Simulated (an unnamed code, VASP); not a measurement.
# PtS2 in two plane-wave programs, part 2 of 2

Wanted: the spread between two codes on one cell, functional and k mesh. Of the first pair: The structure shown is the end of the unnamed-code relaxation below.

VASP 6.6.1 and the unnamed code.

So far. Step 3 (VASP: single point, PBE with D3(BJ), relaxed cell, pair …): The run ends at a pressure of -0.08 GPa, with forces up to 0.039 eV/Å.

## 7. VASP: single point, PBE with D3(BJ), start cell, pair 2

Level of this step: PBE with D3(BJ); plane waves and PAW (Pt, S) (VASP).

The same cell, functional, mesh and smearing now go to VASP, with its own data sets.

The input, INCAR:

```
SYSTEM = PtS2
PREC = Accurate
ENCUT = 400
EDIFF = 1E-06
NELM = 120
ISMEAR = 0
SIGMA = 0.02
LREAL = .FALSE.
ALGO = Normal
GGA = PE
IVDW = 12
NBANDS = 17
LASPH = .TRUE.
LORBIT = 11
LWAVE = .FALSE.
LCHARG = .FALSE.
ISIF = 2
LDIPOL = .TRUE.
IDIPOL = 3
DIPOL = 0.5 0.5 0.322
LVHAR = .TRUE.
GGA_COMPAT = .FALSE.
EFERMI = MIDGAP
NELMDL = -8
KPAR = 2
```

The input, POSCAR:

```
PtS2
1.0
    3.5400000000      0.0000000000      0.0000000000
   -1.7700000000      3.0657300000      0.0000000000
    0.0000000000      0.0000000000     28.5999710000
Pt S
1 2
Direct
    0.0000000000      0.0000000000      0.3216786479
    0.3333333333      0.6666666667      0.3636364876
    0.6666666667      0.3333333333      0.2797208082
```

The input, KPOINTS:

```
Automatic mesh
0
Gamma
9 9 1
0 0 0
```

PAW data sets: Pt and S (PBE family, release 64).

Command:

```sh
$ mpirun -np 2 vasp_std
```

Numbers of over 12 decimals in the logs are rounded to 6 here.

The log of the run:

```text
[... set-up lines as in an earlier step ...]
 entering main loop
       N       E                     dE             d eps       ncg     rms          rms(c)
DAV:   1     0.164886907109E+03    0.16489E+03   -0.61909E+03   408   0.743E+02
DAV:   2     0.722520970023E+00   -0.16416E+03   -0.15469E+03   695   0.161E+02
DAV:   3    -0.165118975679E+02   -0.17234E+02   -0.17145E+02   503   0.674E+01
DAV:   4    -0.168141998456E+02   -0.30230E+00   -0.30198E+00   598   0.105E+01
[...]
DAV:  27    -0.154253013031E+02   -0.23958E-05   -0.10340E-07   405   0.147E-03    0.191E-03
DAV:  28    -0.154253030247E+02   -0.17217E-05   -0.71181E-08   413   0.959E-04    0.262E-03
DAV:  29    -0.154253039351E+02   -0.91039E-06   -0.78897E-08   411   0.101E-03
   1 F= -.16259477E+02 E0= -.16259477E+02  d E =0.000000E+00
```

OUTCAR, selected parts (step 7):

```text
 Edisp (eV)   -0.83417

  Total       1.00535     1.00535     1.23455     0.00000     0.00000     0.00000
  in kB       5.18950     5.18950     6.37260     0.00000     0.00000     0.00000
  external pressure =        5.58 kB  Pullay stress =        0.00 kB

 POSITION                                       TOTAL-FORCE (eV/Angst)
 -----------------------------------------------------------------------------------
      0.00000      0.00000      9.20000         0.000000     -0.000000      0.000000
     -0.00000      2.04382     10.39999         0.000000     -0.000000      0.525814
      1.77000      1.02191      8.00001        -0.000000      0.000000     -0.525814
 -----------------------------------------------------------------------------------
    total drift:                               -0.000000     -0.000000     -0.000014

  FREE ENERGIE OF THE ION-ELECTRON SYSTEM (eV)
  ---------------------------------------------------
  free  energy   TOTEN  =       -16.2594772676 eV

  energy  without entropy=      -16.2594772676  energy(sigma->0) =      -16.25947727

[... 1 part as in an earlier step ...]

[... 2 further parts left out ...]
[key lines of the parts left out:]
E-fermi :  -3.2603
```

The run ends at a pressure of 0.56 GPa, with forces up to 0.53 eV/Å.

## 8. Comparison

What differs besides the data sets and the points named for the pairs above, as far as they apply: the data sets hold 30 valence electrons in the unnamed code (on its PAW soft_1 files) and 22 in VASP; the unnamed code takes its cutoff from its data sets, VASP runs at 400 eV. Total energies have different zeros and are not compared.

Forces (eV/Å; atoms numbered as in POSCAR):

| atom | unnamed code x, y, z | VASP x, y, z |
| --- | --- | --- |
| Pt1 | 0.000, 0.000, 0.000 | 0.000, 0.000, 0.000 |
| S2 | 0.000, 0.000, 0.567 | 0.000, 0.000, 0.526 |
| S3 | 0.000, 0.000, -0.567 | 0.000, 0.000, -0.526 |

The forces differ by 20 meV/Å r.m.s., which is 7.9 % of the r.m.s. force of 0.248 eV/Å (both taken over all components). Where the cell holds vacuum, a pressure given here is an average over it and none of the material.

## 9. The unnamed code: relaxation, PBE with D3(BJ)

The two programs are compared at the cell with which this relaxation starts, whose forces are those of its first step. This pair takes another cell of the material, with 6 atoms against 3 for the pair before.

The structure compared here is the start of the unnamed-code relaxation; VASP solves that cell, so the two are compared at the walk's first step.

The input, input.yaml:

```yaml
crystal:
  lattice:
    - [3.54, 0.0, 0.0]
    - [-1.77, 3.06573, 0.0]
    - [0.0, 0.0, 23.44]
  atoms:
    - { symbol: Pt, position: [0.0, 0.0, 0.392491] }
    - { symbol: S, position: [0.333333, 0.666667, 0.443686] }
    - { symbol: S, position: [0.666667, 0.333333, 0.341297] }
    - { symbol: Pt, position: [0.0, 0.0, 0.607509] }
    - { symbol: S, position: [0.333333, 0.666667, 0.658703] }
    - { symbol: S, position: [0.666667, 0.333333, 0.556314] }
  periodic: [true, true, false]
kpoints:
  mp_grid: { grid: [9, 9, 1] }
hamiltonian:
  xc: pbe
  dispersion: d3bj
  pseudopotentials: { kind: paw, paw: { folder: soft_1 } }
scf:
  occupations: { method: gaussian, width: 0.02 }
output:
  forces: true
  stress: true
  eigenvalues: true
relax:
  adjacent_minimum: "off"
  f_tol: 0.004
  max_steps: 80
  cell: { stress_2d_tol: 0.01 }
```

Command:

```sh
$ dft run input.yaml --threads 8 --pin off --max-ram 20480MiB --backend cpu --events-out ev --progress --plain --runs-dir out
```

The log of the run:

```text
[...]
Crystal: 6 atoms, lattice volume = 424.588 Å³
[...]
SCF iter   9: F=-28661.891541 eV  HF=-28661.891541 eV  |F-HF|=3.06e-10  |Δ(HF+E_count)|=  2.22e-10  Δρ=1.87e-7  dr2=6.45e-10  ethr=5.56e-12  ⟨swp⟩=9.6  Hψ=2305  notcnv=0
SCF 5 converged in 9 iterations: F = -28661.891541 eV  dr2 = 6.45e-10
[...]
cell:  # Å, volume = 424.5876 Å³
    - [3.560206, 0.0, 0]
    - [-1.780103, 3.083229, 0]
    - [0, 0, 38.679993]
  atoms:
    - { symbol: Pt, position: [0, 0, 0.241578] }
    - { symbol: S, position: [0.333333, 0.666667, 0.272858] }
    - { symbol: S, position: [0.666667, 0.333333, 0.209487] }
    - { symbol: Pt, position: [0, 0, 0.364420] }
    - { symbol: S, position: [0.333333, 0.666667, 0.396511] }
    - { symbol: S, position: [0.666667, 0.333333, 0.333140] }
[key lines of the parts left out:]
SCF converged after 10 iterations
Free energy (F): -28661.891892 eV
Fermi energy:    -5.073645 eV
P = ½ c Tr σ = -0.0012 N/m
```

Elapsed: 15 s, on 8 threads of Arm Neoverse V1, shared host; peak memory 1.1 GiB.

## 10. VASP: single point, PBE with D3(BJ), start cell, pair 3

The same cell, functional, mesh and smearing now go to VASP, with its own data sets.

INCAR: that of step 7 with these lines changed.

```diff
@@ -11,3 +11,3 @@
 IVDW = 12
-NBANDS = 17
+NBANDS = 28
 LASPH = .TRUE.
@@ -19,3 +19,3 @@
 IDIPOL = 3
-DIPOL = 0.5 0.5 0.322
+DIPOL = 0.5 0.5 0.303
 LVHAR = .TRUE.
```

The input, POSCAR:

```
PtS2
1.0
    3.5400000000      0.0000000000      0.0000000000
   -1.7700000000      3.0657300000      0.0000000000
    0.0000000000      0.0000000000     38.6799930000
Pt S
2 4
Direct
    0.0000000000      0.0000000000      0.2378487762
    0.0000000000      0.0000000000      0.3681492652
    0.3333333333      0.6666666667      0.2688728511
    0.6666666667      0.3333333333      0.2068253218
    0.3333333333      0.6666666667      0.3991727196
    0.6666666667      0.3333333333      0.3371251903
```

KPOINTS is that of step 7.

Command:

```sh
$ mpirun -np 2 vasp_std
```

The log of the run:

```text
[banner, memory and clock lines left out]
running    2 mpi-ranks, on    1 nodes
[...]
LDA part: xc-table for (Slater+PW92), standard interpolation
 POSCAR, INCAR and KPOINTS ok, starting setup
[...]
entering main loop
       N       E                     dE             d eps       ncg     rms          rms(c)
DAV:   1     0.345361686000E+03    0.34536E+03   -0.13751E+04   672   0.967E+02
DAV:   2     0.849402552487E+01   -0.33687E+03   -0.32371E+03  1036   0.211E+02
DAV:   3    -0.325508279345E+02   -0.41045E+02   -0.40657E+02   836   0.854E+01
DAV:   4    -0.335131962511E+02   -0.96237E+00   -0.95196E+00   896   0.149E+01
[...]
DAV:  20    -0.307825270989E+02    0.63960E-05   -0.19446E-05   784   0.186E-02    0.516E-02
DAV:  21    -0.307825319764E+02   -0.48775E-05   -0.22845E-05   832   0.197E-02    0.951E-03
DAV:  22    -0.307825326282E+02   -0.65185E-06   -0.41384E-07   464   0.363E-03
   1 F= -.32867172E+02 E0= -.32867172E+02  d E =0.000000E+00
```

Parts of OUTCAR (step 10):

```text
 Edisp (eV)   -2.08464

  Total       2.20909     2.20909     1.85121     0.00000     0.00000     0.00000
  in kB       8.43143     8.43143     7.06549     0.00000     0.00000     0.00000
  external pressure =        7.98 kB  Pullay stress =        0.00 kB

 POSITION                                       TOTAL-FORCE (eV/Angst)
 -----------------------------------------------------------------------------------
      0.00000      0.00000      9.19999        -0.000000      0.000000      0.237370
      0.00000      0.00000     14.24001        -0.000000     -0.000000     -0.237370
     -0.00000      2.04382     10.40000        -0.000000      0.000000      0.418386
      1.77000      1.02191      8.00000        -0.000000      0.000000     -0.566283
     -0.00000      2.04382     15.44000         0.000000     -0.000000      0.566283
      1.77000      1.02191     13.04000         0.000000      0.000000     -0.418386
 -----------------------------------------------------------------------------------
    total drift:                                0.000000      0.000000      0.000430

  FREE ENERGIE OF THE ION-ELECTRON SYSTEM (eV)
  ---------------------------------------------------
  free  energy   TOTEN  =       -32.8671715466 eV

  energy  without entropy=      -32.8671715466  energy(sigma->0) =      -32.86717155

[... 3 further parts left out ...]
[key lines of the parts left out:]
E-fermi :  -1.9275
```

The run ends at a pressure of 0.80 GPa, with forces up to 0.57 eV/Å.

## 11. Differences

What differs besides the data sets and the points named for the pairs above, as far as they apply: the data sets hold 60 valence electrons in the unnamed code (on its PAW soft_1 files) and 44 in VASP. Total energies have different zeros and are not compared.

Forces (eV/Å; atoms numbered as in POSCAR):

| atom | unnamed code x, y, z | VASP x, y, z |
| --- | --- | --- |
| Pt1 | 0.000, 0.000, 0.242 | 0.000, 0.000, 0.237 |
| Pt2 | 0.000, 0.000, -0.242 | 0.000, 0.000, -0.237 |
| S3 | 0.000, 0.000, 0.461 | 0.000, 0.000, 0.418 |
| S4 | 0.000, 0.000, -0.609 | 0.000, 0.000, -0.566 |
| S5 | 0.000, 0.000, 0.609 | 0.000, 0.000, 0.566 |
| S6 | 0.000, 0.000, -0.461 | 0.000, 0.000, -0.418 |

The forces differ by 20 meV/Å r.m.s., which is 8.1 % of the r.m.s. force of 0.248 eV/Å (both taken over all components). Where the cell holds vacuum, a pressure given here is an average over it and none of the material.

## 12. What came out

| Property | Result |
| --- | --- |
| r.m.s. force difference (single point, PBE with D3(BJ), relaxed cell, pair 1) | 18 meV/Å |
| r.m.s. force difference (single point, PBE with D3(BJ), start cell, pair 2) | 7.9 % of the r.m.s. force |
| r.m.s. force difference (single point, PBE with D3(BJ), start cell, pair 3) | 8.1 % of the r.m.s. force |

The r.m.s. force difference is 8.1 % of the r.m.s. force (single point, PBE with D3(BJ), start cell, pair 3), beyond the 3 % picked in this series as the mark of a large difference. The data sets hold unlike numbers of valence electrons (30 in the unnamed code and 22 in VASP and 60 in the unnamed code and 44 in VASP), so part of the differences may come from the potentials. Single point, PBE with D3(BJ), relaxed cell, pair 1, VASP with the data sets Pt_sv_GW and S and a cutoff of 430 eV: r.m.s. force difference goes from 18 to 5.6 meV/Å; the difference in gap on the k mesh goes from -0.0034 to -0.0056 eV. What causes the difference of the single point, PBE with D3(BJ), start cell, pair 2 pair stays open here. What causes the difference of the single point, PBE with D3(BJ), start cell, pair 3 pair stays open here. 6 further pairs of this series are not shown here. How closely two codes agree says nothing of how well the functional describes the real material.

[Lines on the potential files, build, host, timing and source positions are cut from VASP's logs without a mark.]

[Logs are printed without paths, hosts, clocks, repeated set-up lines and the standing remarks that a program may print on its own settings, such as how far it seeks lower states.]

[Hosts, paths, dates, database ids (printed as entryN), source tags and the programs' standing remarks are cut or masked in the printed files.]
